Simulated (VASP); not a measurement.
# LuBe4 (Im-3m) in VASP: a series of runs

LuBe4 is run at these levels: PBE; tasks: single point, relaxation of cell and atoms.

Everything below comes from runs of VASP 6.6.1. Logs are shortened: lines on timing, memory, paths and dates and some standing lists are left out, and cuts for length are marked.

**1. The cell of the first run**

The structure is cubic, space group Im-3m (No. 229). Conventional cell: a = 5.988 Å, b = 5.988 Å, c = 5.988 Å, α = 90.00°, β = 90.00°, γ = 90.00°. Within 3.4 Å of Lu (site symmetry m-3m) lie 8 Be at 2.59 Å. Be (site symmetry -3m) has 2 Lu at 2.59 Å and 6 Be at 2.99 Å within 3.4 Å.

**2. Single point, PBE**

Contents of INCAR:

```
SYSTEM = LuBe4
PREC = Accurate
ENCUT = 520
EDIFF = 1E-7
ISMEAR = 0
SIGMA = 0.1
LREAL = .FALSE.
LASPH = .TRUE.
NELM = 100
ALGO = Normal
ISIF = 2
LWAVE = .FALSE.
LCHARG = .TRUE.
GGA = PE
LELF = .TRUE.
LVHAR = .TRUE.
NBANDS = 24
```

Contents of KPOINTS:

```
Automatic mesh
0
G
  10 10 10
  0 0 0
```

Contents of POSCAR:

```
LuBe4
1.0
   -2.9940015953      2.9940015953      2.9940015953
    2.9940015953     -2.9940015953      2.9940015953
    2.9940015953      2.9940015953     -2.9940015953
Lu Be
1 4
Direct
    0.0000000000      0.0000000000      0.0000000000
    0.0000000000      0.0000000000      0.5000000000
    0.5000000000      0.0000000000      0.0000000000
    0.5000000000      0.5000000000      0.5000000000
    0.0000000000      0.5000000000      0.0000000000
```

Potentials or basis: VASP PAW PBE potentials, release 64 (Lu, Be).

On the command line:

```
$ cat potpaw_PBE.64/Lu/POTCAR potpaw_PBE.64/Be/POTCAR > POTCAR
$ mpirun -np 1 vasp_std > vasp.out
```

OUTCAR:

```text
SYSTEM = LuBe4
   PREC = Accurate
   ENCUT = 520
   EDIFF = 1E-7
   ISMEAR = 0
   LREAL = .FALSE.
   LASPH = .TRUE.
   NELM = 100
   ISIF = 2
   GGA = PE

 ion  position               nearest neighbor table
   1  0.000  0.000  0.000-   2 2.59   3 2.59   4 2.59   5 2.59   2 2.59   5 2.59   3 2.59   4 2.59

   2  0.000  0.000  0.500-   1 2.59   1 2.59
   3  0.500  0.000  0.000-   1 2.59   1 2.59
   4  0.500  0.500  0.500-   1 2.59   1 2.59
   5  0.000  0.500  0.000-   1 2.59   1 2.59

  LATTYP: Found a body centered cubic cell.
 ALAT       =     5.9880031906

  Lattice vectors:

 A1 = (  -2.9940015953,   2.9940015953,   2.9940015953)
 A2 = (   2.9940015953,  -2.9940015953,   2.9940015953)
 A3 = (   2.9940015953,   2.9940015953,  -2.9940015953)

Analysis of symmetry for initial positions (statically):
=====================================================================
 Subroutine PRICEL returns:
 Original cell was already a primitive cell.

 Routine SETGRP: Setting up the symmetry group for a
 body centered cubic supercell.

 Subroutine GETGRP returns: Found 48 space group operations
 (whereof 48 operations were pure point group operations)
 out of a pool of 48 trial point group operations.

The static configuration has the point symmetry O_h .

Analysis of symmetry for dynamics (positions and initial velocities):
=====================================================================
 Subroutine PRICEL returns:
 Original cell was already a primitive cell.

 Routine SETGRP: Setting up the symmetry group for a
 body centered cubic supercell.

 Subroutine GETGRP returns: Found 48 space group operations
 (whereof 48 operations were pure point group operations)
 out of a pool of 48 trial point group operations.

The dynamic configuration has the point symmetry O_h .

 Subroutine INISYM returns: Found 48 space group operations
 (whereof 48 operations are pure point group operations),
 and found     1 'primitive' translations

----------------------------------------------------------------------------------------

                                     Primitive cell

  volume of cell :     107.3535

  direct lattice vectors                    reciprocal lattice vectors
    -2.994001595  2.994001595  2.994001595     0.000000000  0.167000579  0.167000579
     2.994001595 -2.994001595  2.994001595     0.167000579  0.000000000  0.167000579
     2.994001595  2.994001595 -2.994001595     0.167000579  0.167000579  0.000000000

  length of vectors
     5.185762881  5.185762881  5.185762881     0.236174484  0.236174484  0.236174484

  position of ions in fractional coordinates (direct lattice)
     0.000000000  0.000000000  0.000000000
     0.000000000  0.000000000  0.500000000
     0.500000000  0.000000000  0.000000000
     0.500000000  0.500000000  0.500000000
     0.000000000  0.500000000  0.000000000

  ion indices of the primitive-cell ions
   primitive index   ion index
                 1           1
                 2           2
                 3           3
                 4           4
                 5           5

----------------------------------------------------------------------------------------

 KPOINTS: Automatic mesh

Automatic generation of k-mesh.
 Grid dimensions read from file:
 generate k-points for:   10   10   10

 Generating k-lattice:

  Cartesian coordinates                     Fractional coordinates (reciprocal lattice)
     0.000000000  0.016700058  0.016700058     0.100000000  0.000000000  0.000000000
     0.016700058  0.000000000  0.016700058     0.000000000  0.100000000  0.000000000
     0.016700058  0.016700058  0.000000000     0.000000000  0.000000000  0.100000000

  Length of vectors
     0.023617448  0.023617448  0.023617448

  Shift w.r.t. Gamma in fractional coordinates (k-lattice)
     0.000000000  0.000000000  0.000000000

 Subroutine IBZKPT returns following result:
 ===========================================

 Found     47 irreducible k-points:

 Following reciprocal coordinates:
            Coordinates               Weight
  0.000000  0.000000  0.000000      1.000000
  0.100000  0.000000  0.000000     12.000000
  0.200000  0.000000  0.000000     12.000000
  0.300000  0.000000  0.000000     12.000000
  0.400000  0.000000  0.000000     12.000000
  0.500000  0.000000  0.000000      6.000000
[... 16 lines left out ...]
  0.300000  0.300000  0.100000      8.000000
 -0.300000  0.300000  0.100000     24.000000
 [... further k-points ...]
   k-points           NKPTS =     47   k-points in BZ     NKDIM =     47   number of bands    NBANDS=     24
   number of dos      NEDOS =    301   number of ions     NIONS =      5
   total plane-waves  NPLWV =  64000
   dimension x,y,z NGX =    40 NGY =   40 NGZ =   40
   dimension x,y,z NGXF=    80 NGYF=   80 NGZF=   80
   ions per type =               1   4
   NGX,Y,Z   is equivalent  to a cutoff of  12.82, 12.82, 12.82 a.u.
   NGXF,Y,Z  is equivalent  to a cutoff of  25.65, 25.65, 25.65 a.u.
 SYSTEM =  LuBe4
   PREC   = accura    normal or accurate (medium, high low for compatibility)
   ISTART =      0    job   : 0-new  1-cont  2-samecut
   ICHARG =      2    charge: 1-file 2-atom 10-const
   ISPIN  =      1    spin polarized calculation?
   LNONCOLLINEAR =      F non collinear calculations
   LSORBIT =      F    spin-orbit coupling
   LASPH  =      T    aspherical Exc in radial PAW
   ENCUT  =  520.0 eV  38.22 Ry    6.18 a.u.   9.64  9.64  9.64*2*pi/ulx,y,z
   NELM   =    100;   NELMIN=  2; NELMDL= -5     # of ELM steps
   EDIFF  = 0.1E-06   stopping-criterion for ELM
   LREAL  =      F    real-space projection
   EDIFFG = 0.1E-05   stopping-criterion for IOM
   NSW    =      0    number of steps for IOM
   IBRION =     -1    ionic relax: 0-MD 1-quasi-New 2-CG
   NFREE  =      0    steps in history (QN), initial steepest desc. (CG)
   ISIF   =      2    stress and relaxation
   ISYM   =      2    0-nonsym 1-usesym 2-fastsym
   POTIM  = 0.5000    time-step for ionic-motion
   TEBEG  =    0.0;   TEEND  =   0.0 temperature during run
   PSTRESS=    0.0 pullay stress
   NELECT =      33.0000    total number of electrons
   NUPDOWN=      -1.0000    fix difference up-down
   EMIN   =  10.00;   EMAX   =-10.00  energy-range for DOS
   EFERMI =   0.00;   METHOD = LEGACY
   ISMEAR =     0;   SIGMA  =   0.10  broadening in eV -4-tet -1-fermi 0-gaus
   EFERMI_NEDOS =   21; number of points for ismear=-14 and -15
   IALGO  =     38    algorithm
   IMIX   =      4    mixing-type and parameters
     AMIX     =   0.40;   BMIX     =  1.00
     AMIX_MAG =   1.60;   BMIX_MAG =  1.00
  volume/ion in A,a.u.               =      21.47       144.89
  Fermi-wavevector in a.u.,A,eV,Ry     =   1.104861  2.087884 16.608860  1.220717
  Thomas-Fermi vector in A             =   2.241339
   LORBIT       =      0    0 simple, 1 ext, 2 COOP (PROOUT), +10 PAW based schemes
   GGA     = PE    functional components
   LHFCALC =     F    Hartree Fock is set to
   AEXX    =    0.0000 exact exchange contribution
   IVDW    =     0    specifies the selected vdW correction
   LEPSILON=     F    determine dielectric tensor
   LRPA    =     F    only Hartree local field effects (RPA)
 non-spin polarized calculation
 Gauss-broadening in eV      SIGMA  =   0.10
  energy-cutoff  :      520.00
  volume of cell :      107.35
 maximum number of plane-waves:      2912
   NGX = 19   NGY = 19   NGZ = 19

 number of electron      33.0000001 magnetization

 Free energy of the ion-electron system (eV)
  ---------------------------------------------------
  ext. energy  EPLUGINS =         0.00000000
  ---------------------------------------------------
  free energy    TOTEN  =       -10.63684191 eV

  energy without entropy =      -10.61647834  energy(sigma->0) =      -10.62666013

 E-fermi :   0.8952     XC(G=0):  -8.4448

 val. band max:        0.8840345408   @ k =   0.5000   0.5000   0.3000
 cond. band min:       0.9041891936   @ k =   0.4000   0.2000   0.0000
 fundamental gap:      0.0201546529
 Fermi energy:         0.8952352503

 k-point     1 :       0.0000    0.0000    0.0000
  band No.  band energies     occupation
      1     -54.6516      2.00000
      2     -25.4035      2.00000
      3     -25.4035      2.00000
      4     -25.4035      2.00000
      5      -5.2165      2.00000
      6      -3.6205      2.00000
[... 16 lines left out ...]
     23       3.0537      0.00000
     24       6.5557      0.00000

 k-point     2 :       0.1000    0.0000    0.0000
  band No.  band energies     occupation
      1     -54.6516      2.00000
      2     -25.4035      2.00000
      3     -25.4034      2.00000
      4     -25.4034      2.00000
      5      -5.1366      2.00000
      6      -3.6205      2.00000
[... 16 lines left out ...]
     23       3.4790      0.00000
     24       6.8346      0.00000

 k-point     3 :       0.2000    0.0000    0.0000
  band No.  band energies     occupation
      1     -54.6516      2.00000
      2     -25.4034      2.00000
      3     -25.4031      2.00000
      4     -25.4031      2.00000
      5      -4.9005      2.00000
      6      -3.6205      2.00000
[... 16 lines left out ...]
     23       4.2778      0.00000
     24       6.4364      0.00000

 k-point     4 :       0.3000    0.0000    0.0000
  band No.  band energies     occupation
      1     -54.6516      2.00000
      2     -25.4033      2.00000
      3     -25.4028      2.00000
      4     -25.4028      2.00000
      5      -4.5203      2.00000
      6      -3.6206      2.00000
[... 16 lines left out ...]
     23       4.8623      0.00000
     24       6.2266      0.00000

 k-point     5 :       0.4000    0.0000    0.0000
  band No.  band energies     occupation
      1     -54.6516      2.00000
      2     -25.4032      2.00000
      3     -25.4026      2.00000
      4     -25.4026      2.00000
      5      -4.0368      2.00000
      6      -3.6206      2.00000
[... 451 lines left out ...]
 k-point    22 :      -0.2000    0.2000    0.1000
  band No.  band energies     occupation
      1     -54.6516      2.00000
      2     -25.4033      2.00000
      3     -25.4030      2.00000
      4     -25.4030      2.00000
      5      -4.8214      2.00000
      6      -3.6205      2.00000
[... 16 lines left out ...]
     23       4.5527      0.00000
     24       5.9081      0.00000

 k-point    23 :       0.3000    0.3000    0.1000
  band No.  band energies     occupation
      1     -54.6516      2.00000
      2     -25.4029      2.00000
      3     -25.4026      2.00000
      4     -25.4026      2.00000
      5      -3.6232      2.00000
      6      -3.6026      2.00000
[... 16 lines left out ...]
     23       5.4287      0.00000
     24       5.5503      0.00000

 k-point    24 :      -0.3000    0.3000    0.1000
  band No.  band energies     occupation
      1     -54.6516      2.00000
      2     -25.4031      2.00000
      3     -25.4027      2.00000
      4     -25.4027      2.00000
      5      -4.4420      2.00000
      6      -3.6205      2.00000
[... 16 lines left out ...]
     23       5.1036      0.00000
     24       5.9950      0.00000

 [... further k-points ...]
[... 5 lines left out ...]
  --------------------------------------------------------------------------------------
  -------------------------------------------------------------------------------------
  Total        0.0759745      0.0759745      0.0759745     -0.0000000     -0.0000000      0.0000000
  in kB        1.1338670      1.1338670      1.1338670     -0.0000000     -0.0000000      0.0000000
  external PRESSURE =       1.1338670 kB  Pullay stress =       0.0000000 kB

 VOLUME and BASIS-vectors are now :
 -----------------------------------------------------------------------------
  energy-cutoff  :      520.00
  volume of cell :      107.35
      direct lattice vectors                 reciprocal lattice vectors
    -2.994001595  2.994001595  2.994001595     0.000000000  0.167000579  0.167000579
     2.994001595 -2.994001595  2.994001595     0.167000579  0.000000000  0.167000579
     2.994001595  2.994001595 -2.994001595     0.167000579  0.167000579  0.000000000

 POSITION                                       TOTAL-FORCE (eV/Angst)
 -----------------------------------------------------------------------------------
      0.00000      0.00000      0.00000        -0.000000      0.000000      0.000000
      1.49700      1.49700     -1.49700        -0.000000      0.000000     -0.000000
     -1.49700      1.49700      1.49700         0.000000     -0.000000     -0.000000
      1.49700      1.49700      1.49700         0.000000      0.000000     -0.000000
      1.49700     -1.49700      1.49700         0.000000     -0.000000     -0.000000
 -----------------------------------------------------------------------------------
    total drift:                                0.000000      0.000000     -0.000000

  FREE ENERGIE OF THE ION-ELECTRON SYSTEM (eV)
  ---------------------------------------------------
  free  energy   TOTEN  =       -10.6368419119 eV

  energy  without entropy=      -10.6164783406  energy(sigma->0) =      -10.62666013
```

It took 1.8 min on 1 thread of Intel Xeon Platinum 8259CL at 2.50GHz (Skylake/Cascade Lake), shared host; peak memory 0.32 GiB.

What came out:

```
Free energy : -10.6368 eV
Pressure    : 0.1 GPa
```

Caveat: spin-orbit coupling is left out, which moves the levels of the heavy elements.

**3. Relaxation of cell and atoms, PBE**

This run uses another cell than the first one, of 21.59 Å³/atom, 1.005 times its volume.

Contents of INCAR:

```
SYSTEM = LuBe4
PREC = Accurate ; ENCUT = 600
EDIFF = 1E-6 ; ISMEAR = 0
SIGMA = 0.1 ; LREAL = .FALSE.
LASPH = .TRUE. ; NELM = 100
ALGO = Normal ; ISIF = 3
LWAVE = .FALSE. ; LCHARG = .FALSE.
GGA = PE ; IBRION = 2
NSW = 100 ; EDIFFG = -0.01
```

Contents of KPOINTS:

```
regular mesh
0
G
  10 10 10
  0 0 0
```

POSCAR, as its differences from that of step 2:

```diff
@@ -2,5 +2,5 @@
 1.0
-   -2.9940015953      2.9940015953      2.9940015953
-    2.9940015953     -2.9940015953      2.9940015953
-    2.9940015953      2.9940015953     -2.9940015953
+   -2.9994048692      2.9994048692      2.9994048692
+    2.9994048692     -2.9994048692      2.9994048692
+    2.9994048692      2.9994048692     -2.9994048692
 Lu Be
```

Potentials or basis: VASP PAW PBE potentials, release 64 (Lu, Be).

On the command line:

```
$ cat potpaw_PBE.64/Lu/POTCAR potpaw_PBE.64/Be/POTCAR > POTCAR
$ mpirun -np 1 vasp_std > vasp.out
```

It took 97 s on 1 thread of Intel Xeon Platinum 8259CL at 2.50GHz (Skylake/Cascade Lake), shared host; peak memory 0.34 GiB.

It converged, with:

```
Free energy             : -10.6376 eV
Pressure after relaxing : 0.0 GPa
```

Final structure:
```
CELL_PARAMETERS angstrom
-2.99940 2.99940 2.99940
2.99940 -2.99940 2.99940
2.99940 2.99940 -2.99940
ATOMIC_POSITIONS crystal
Lu 0.00000 0.00000 0.00000
Be 0.00000 0.00000 0.50000
Be 0.50000 0.00000 0.00000
Be 0.50000 0.50000 0.50000
Be 0.00000 0.50000 0.00000
```

Levels at points of the mesh, in eV from the Fermi level:
```csv
k point,band 12,band 13,band 14,band 15,band 16,band 17,band 18,band 19,band 20
"(0.00, 0.00, 0.00)",-4.50,-0.96,-0.96,-0.96,0.56,0.56,0.56,0.87,0.87
"(0.50, 0.00, 0.00)",-4.50,-3.61,-1.94,-1.22,-0.74,0.12,0.35,0.92,1.01
"(0.50, 0.50, 0.50)",-3.00,-2.22,-2.22,-2.22,-2.12,-2.12,-0.16,-0.16,-0.16
```

Caveat: the relaxation stopped at its first step, so nothing moved; the bands computed are all filled at some k points, so no gap is given; spin-orbit coupling is left out, which moves the levels of the heavy elements.

Follow-up:

The output of one of the VASP runs behind these results (LuBe4, PBE, 10×10×10 mesh) holds a warning:

```
Your highest band is occupied at some k-points! Unless you are
performing a calculation for an insulator or semiconductor, without
unoccupied bands, you have included TOO FEW BANDS!! Please increase
the parameter NBANDS in file INCAR to ensure that the highest band
is unoccupied at all k-points. It is always recommended to include
a few unoccupied bands to accelerate the convergence of
molecular-dynamics runs (even for insulators or semiconductors),
since the presence of unoccupied bands improves wavefunction
prediction and helps to suppress 'band-crossings'.
```

With 20 bands the highest one wasn't always empty. A run without an empty band can't tell whether further states should be occupied, and if they should, its results are off.

So the calculation was run again with this line in the INCAR, all else as before:

```
NBANDS = 28
```

The warning no longer appears.

|  | first run | second run |
| --- | --- | --- |
| energy per atom, σ → 0 (eV) | -2.1255 | -2.1255 |
| relaxed volume per atom (Å³) | 21.59 | 21.59 |

Here the values hardly move, which could only be known by checking.

Both runs used VASP 6.6.1, the later one in a build with local bug fixes. The second took 163 s on one core of an Intel Xeon Platinum 8375C, on a shared host.
